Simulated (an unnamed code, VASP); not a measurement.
# GeF2: VASP beside the unnamed code, part 3 of 3

Aim: how closely do two programs agree when they are given the same cell, functional and k mesh? The cell is taken from a series of runs on this material, whose earlier steps may have relaxed, scaled, displaced or heated it; both programs get it as it stands.

VASP 6.6.1 and the unnamed code.

So far: VASP: zone-centre phonons, PBE, pair 1; the unnamed code: zone-centre phonons, PBE, pair 1; Comparison; the unnamed code: zone-centre phonons, PBE, pair 2; VASP: zone-centre phonons, PBE, pair 2; Differences.

## Step 8: VASP: zone-centre phonons, PBE, pair 3

Level of this step: PBE; plane waves and PAW (Ge_d, F) (VASP).

Second derivatives magnify differences that forces hide, and they need a tight electronic threshold.

File INCAR:

```
SYSTEM = GeF2
PREC = Accurate
ENCUT = 600
EDIFF = 1E-08
NELM = 120
ISMEAR = 0
SIGMA = 0.01
LREAL = .FALSE.
ALGO = Normal
GGA = PE
NBANDS = 20
LORBIT = 11
LWAVE = .FALSE.
LCHARG = .FALSE.
ISIF = 2
LDIPOL = .TRUE.
IDIPOL = 3
DIPOL = 0.5 0.5 0.362
LVHAR = .TRUE.
IBRION = 8
LASPH = .TRUE.
GGA_COMPAT = .FALSE.
EFERMI = MIDGAP
NELMDL = -8
KPAR = 2
```

File POSCAR:

```
GeF2
1.0
    3.7369085532      0.0000000000      0.0000000000
   -1.8684542766      3.1117862873      0.0000000000
    0.0000000000      0.0000000000     27.6000000000
Ge F
1 2
Direct
    0.0000000000      0.0000000000      0.3623188406
    0.3334772890      0.6669545780      0.3959281155
    0.6665227110      0.3330454220      0.3287095657
```

File KPOINTS:

```
Automatic mesh
0
Gamma
9 9 1
0 0 0
```

PAW data sets: Ge_d and F (PBE family, release 64).

The run is started by

```console
mpirun -np 2 vasp_std
```

Numbers of over 12 decimals in the logs are rounded to 6 here.

What it wrote:

```text
[... set-up lines as in an earlier step ...]
 entering main loop
       N       E                     dE             d eps       ncg     rms          rms(c)
DAV:   1     0.291137962884E+03    0.29114E+03   -0.12794E+04  1024   0.141E+03
DAV:   2     0.371784212295E+02   -0.25396E+03   -0.24542E+03  1396   0.306E+02
DAV:   3    -0.139585255709E+02   -0.51137E+02   -0.50534E+02  1320   0.160E+02
DAV:   4    -0.155526264241E+02   -0.15941E+01   -0.15886E+01  1360   0.369E+01
[...]
DAV:  25    -0.137102654999E+02   -0.86155E-07   -0.73309E-10  1036   0.408E-04    0.927E-06
DAV:  26    -0.137102655113E+02   -0.11403E-07    0.82061E-11   940   0.103E-04    0.841E-06
DAV:  27    -0.137102655193E+02   -0.79735E-08    0.15126E-10   808   0.972E-05
   1 F= -.13710266E+02 E0= -.13710266E+02  d E =0.000000E+00
 Linear response reoptimize wavefunctions to high precision
DAV:   1    -0.137102655251E+02   -0.58153E-08    0.16177E-10   964   0.419E-05
DAV:   2    -0.137102655251E+02    0.54570E-11    0.17803E-10   788   0.168E-05
 Linear response DOF=           6
 Linear response progress:
[...]
RMM:  14    -0.532559708740E+00   -0.58918E-07    0.17223E-08  1954   0.599E-05    0.226E-06
RMM:  15    -0.532559684886E+00    0.23854E-07   -0.51261E-09  2071   0.335E-05    0.152E-06
RMM:  16    -0.532559682393E+00    0.24928E-08   -0.16829E-09  2041   0.270E-05    0.784E-07
 first order change of Fermi-energy  -0.14299E+00
 force on displaced ion       2 direction 2 :  -0.000  -1.049  -0.204
 Linear response progress:
  Degree of freedom:   6/  6
       N       E                     dE             d eps       ncg     rms          rms(c)
RMM:   1    -0.568623050625E+00   -0.56862E+00    0.47582E-01  2190   0.432E+00
RMM:   2    -0.550341476796E+00    0.18282E-01   -0.13298E-02  1913   0.893E-01    0.130E-01
RMM:   3    -0.550880181723E+00   -0.53870E-03   -0.15647E-03  1902   0.311E-01    0.655E-02
RMM:   4    -0.551206376672E+00   -0.32619E-03   -0.37669E-04  2000   0.151E-01    0.285E-02
[...]
RMM:  22    -0.551965670602E+00   -0.38831E-07    0.35894E-09  1925   0.124E-05    0.488E-07
RMM:  23    -0.551965695699E+00   -0.25098E-07   -0.94403E-10  1898   0.103E-05    0.197E-07
RMM:  24    -0.551965703022E+00   -0.73229E-08   -0.49535E-09  2000   0.734E-06    0.877E-08
 first order change of Fermi-energy  -0.18598E+01
 force on displaced ion       2 direction 3 :  -0.000  -0.288  -5.917
 Linear response finished
```

Parts of OUTCAR (step 8):

```text
  Total       -1.0451991     -0.4467280     -0.0920047      0.0000000      0.0072866      0.0000000
  in kB       -5.2176903     -2.2300904     -0.4592925      0.0000000      0.0363751      0.0000000
  external PRESSURE =      -2.6356911 kB  Pullay stress =       0.0000000 kB

 POSITION                                       TOTAL-FORCE (eV/Angst)
 -----------------------------------------------------------------------------------
      0.00000      0.00000     10.00000         0.000000      0.000000     -0.000000
      0.00000      2.07542     10.92762         0.000000      0.004146      0.006184
      1.86845      1.03637      9.07238        -0.000000     -0.004146     -0.006184
 -----------------------------------------------------------------------------------
    total drift:                                0.000000     -0.000004      0.000021

[... 1 part as in an earlier step ...]

[... 1 further part left out ...]
```

## Step 9: unnamed code: zone-centre phonons, PBE, pair 3

The same cell, functional and mesh now go to the unnamed code, which takes its cutoff from its data sets.

The cell is taken from a series of runs on this material, whose earlier steps may have relaxed, scaled, displaced or heated it; both programs get it as it stands.

File input.yaml:

```yaml
crystal:
  lattice:
    - [3.7369085532, 0.0, 0.0]
    - [-1.8684542766, 3.1117862873, 0.0]
    - [0.0, 0.0, 27.6]
  atoms:
    - { symbol: Ge, position: [0.0, 0.0, 0.3623188406] }
    - { symbol: F, position: [0.333477289, 0.666954578, 0.3959281155] }
    - { symbol: F, position: [0.666522711, 0.333045422, 0.3287095657] }
  periodic: [true, true, false]
kpoints:
  mp_grid: { grid: [9, 9, 1] }
hamiltonian:
  xc: pbe
  pseudopotentials: { kind: paw, paw: { folder: soft_1 } }
scf:
  occupations: { method: fixed }
output:
  eigenvalues: true
phonons:
  method: dfpt
```

The run is started by

```console
dft run input.yaml --threads 4 --pin off --max-ram 16384MiB --backend cpu --events-out ev --progress --plain --runs-dir out
```

What it wrote:

```text
[...]
Crystal: 3 atoms, lattice volume = 320.946 Å³
Basis set: ecut = 420 eV, 6221 PW (Γ), exchange–correlation on 50×50×384 points (8 copies of the dense FFT grid, shifted against one another)
Bands: 18, of which v1, the nominal top of the filled ones, is band 14 counted from 1 (13 counted from 0)
Symmetry: 4 space group operations
[...]
k-point 24: bands = [... 10 lower, -10.0856, -9.5259, -9.2317, -7.2028, -2.5641, -1.7535, -0.1680, 1.6446]
  ° read free of the cell's end (the report's vacuum.weakly_bound_levels)
[...]
ASR residual: 1.718e-4 → 0.000e0 eV/Å²; symmetrization residual: 2.767e-6 eV/Å²
[...]
ASR residual per site (eV/Å²): 3.06e-5 1.72e-4 1.71e-4
  Γ frequencies (cm⁻¹): -180.07 -177.76 0.00 0.00 0.00 204.74 221.04 246.24 265.74
[...]
[key lines of the parts left out:]
SCF converged after 10 iterations
Free energy (F): -5911.705712 eV
Fermi energy:    -6.874117 eV
```

Elapsed: 43 s, on 4 threads of Arm Neoverse V1, shared host; peak memory 0.95 GiB.

## Step 10: Comparison

Compared:

```tsv
quantity	unnamed code	VASP	difference
frequency 3 of the sorted lists (cm⁻¹)	0.0	-129.9	+129.9
```

That frequency is where the two lists differ most. Here are all the zone-centre modes by rising frequency (cm⁻¹; imaginary ones negative). Three are rigid translations and should lie at zero:

```tsv
program	modes
unnamed code	-180.1, -177.8, 0.0, 0.0, 0.0, 204.7, 221.0, 246.2, 265.7
VASP	-175.2, -172.5, -129.9, 1.0, 1.8, 209.2, 221.4, 249.1, 342.3
```

Not compared: the zone-centre modes one by one (VASP has an acoustic mode far from zero). Where the cell holds vacuum, a pressure given here is an average over it and none of the material.

## Step 11: Outcome

```json
{
 "difference in frequency 3 of the sorted lists (zone-centre phonons, PBE, pair 1)": "130 cm⁻¹",
 "difference in frequency 3 of the sorted lists (zone-centre phonons, PBE, pair 2)": "129 cm⁻¹",
 "difference in frequency 3 of the sorted lists (zone-centre phonons, PBE, pair 3)": "130 cm⁻¹"
}
```

In words: The difference in frequency 3 of the sorted lists is 130 cm⁻¹ (zone-centre phonons, PBE, pair 1). What causes the difference of the zone-centre phonons, PBE, pair 1 pair stays open here. What causes the difference of the zone-centre phonons, PBE, pair 2 pair stays open here. What causes the difference of the zone-centre phonons, PBE, pair 3 pair stays open here. 1 further pair of this series is not shown here. How closely two codes agree says nothing of how well the functional describes the real material.

## Rerun: the dipole correction in a response run

Steps 2 and 6, named below, aren't in this part.

The input of VASP's phonon run in step 2 combines linear response (IBRION = 8) with the dipole correction (LDIPOL). VASP doesn't warn of that, but in this version the combination can spoil the modes that move atoms along the normal. The modes show it: a free slab can be moved in any direction at no cost, so three of them must be zero, yet only two lie within 10 cm⁻¹ of zero.

The rerun leaves the dipole correction out. Changes to INCAR:

```diff
-LDIPOL = .TRUE.
-IDIPOL = 3
-DIPOL = 0.5 0.5 0.362
-LVHAR = .TRUE.
-KPAR = 2
+KPAR = 4
```

KPAR shares the k points among the ranks. The runs of the test:

| run | LDIPOL |
| --- | --- |
| first run | on |
| rerun | off |
| finite displacements | on |

The modes in cm⁻¹, with imaginary ones negative and each column sorted, so that a row need not be the same vibration throughout:

| no. | first run | rerun | finite displacements |
| --- | --- | --- | --- |
| 1 | -171.1 | -171.1 | -170.9 |
| 2 | -170.2 | -170.2 | -169.4 |
| 3 | -130.4 | -0.8 | -0.3 |
| 4 | 0.1 | 0.1 | 0.4 |
| 5 | 0.6 | 0.6 | 0.7 |
| 6 | 210.8 | 210.8 | 210.3 |
| 7 | 219.4 | 219.4 | 220.0 |
| 8 | 251.2 | 250.4 | 249.9 |
| 9 | 346.7 | 266.5 | 271.0 |

Finite displacements (IBRION = 6) are an independent check, and do work with the dipole correction. Row by row, the rerun and that check differ by at most 4.5 cm⁻¹. The first run was on 2 MPI ranks of Intel Xeon 6975P-C (Granite Rapids), shared host. The new runs used another build of VASP 6.6.1, on 4 MPI ranks of AMD EPYC (Zen 3) in a virtual machine, shared host.

Other runs of this study shared this setting, and were rerun too (modes are numbered from the lowest):

| run | quantity | first | rerun |
| --- | --- | --- | --- |
| PBE phonon run, first cell vector 3.665 Å (step 6) | mode 3 (cm⁻¹) | -129.4 | -0.4 |
|  | mode 9 (cm⁻¹) | 342.3 | 262.4 |
| PBE phonon run, first cell vector 3.737 Å (step 8) | mode 3 (cm⁻¹) | -129.9 | -0.7 |
|  | mode 9 (cm⁻¹) | 342.3 | 262.1 |

Row by row, the first run and the rerun differ most at no. 3 (-130.4 against -0.8 cm⁻¹) and no. 9 (346.7 against 266.5 cm⁻¹). These values supersede the first ones. Other numbers and conclusions above still rest on the first settings, and may be off too.

[Lines on the potential files, build, host, timing and source positions are cut from VASP's logs without a mark.]

[Logs are printed without paths, hosts, clocks, repeated set-up lines and the standing remarks that a program may print on its own settings, such as how far it seeks lower states.]

[Hosts, paths, dates, database ids (printed as entryN), source tags and the programs' standing remarks are cut or masked in the printed files.]

[VASP runs that did not converge can be left out without a line of their own.]
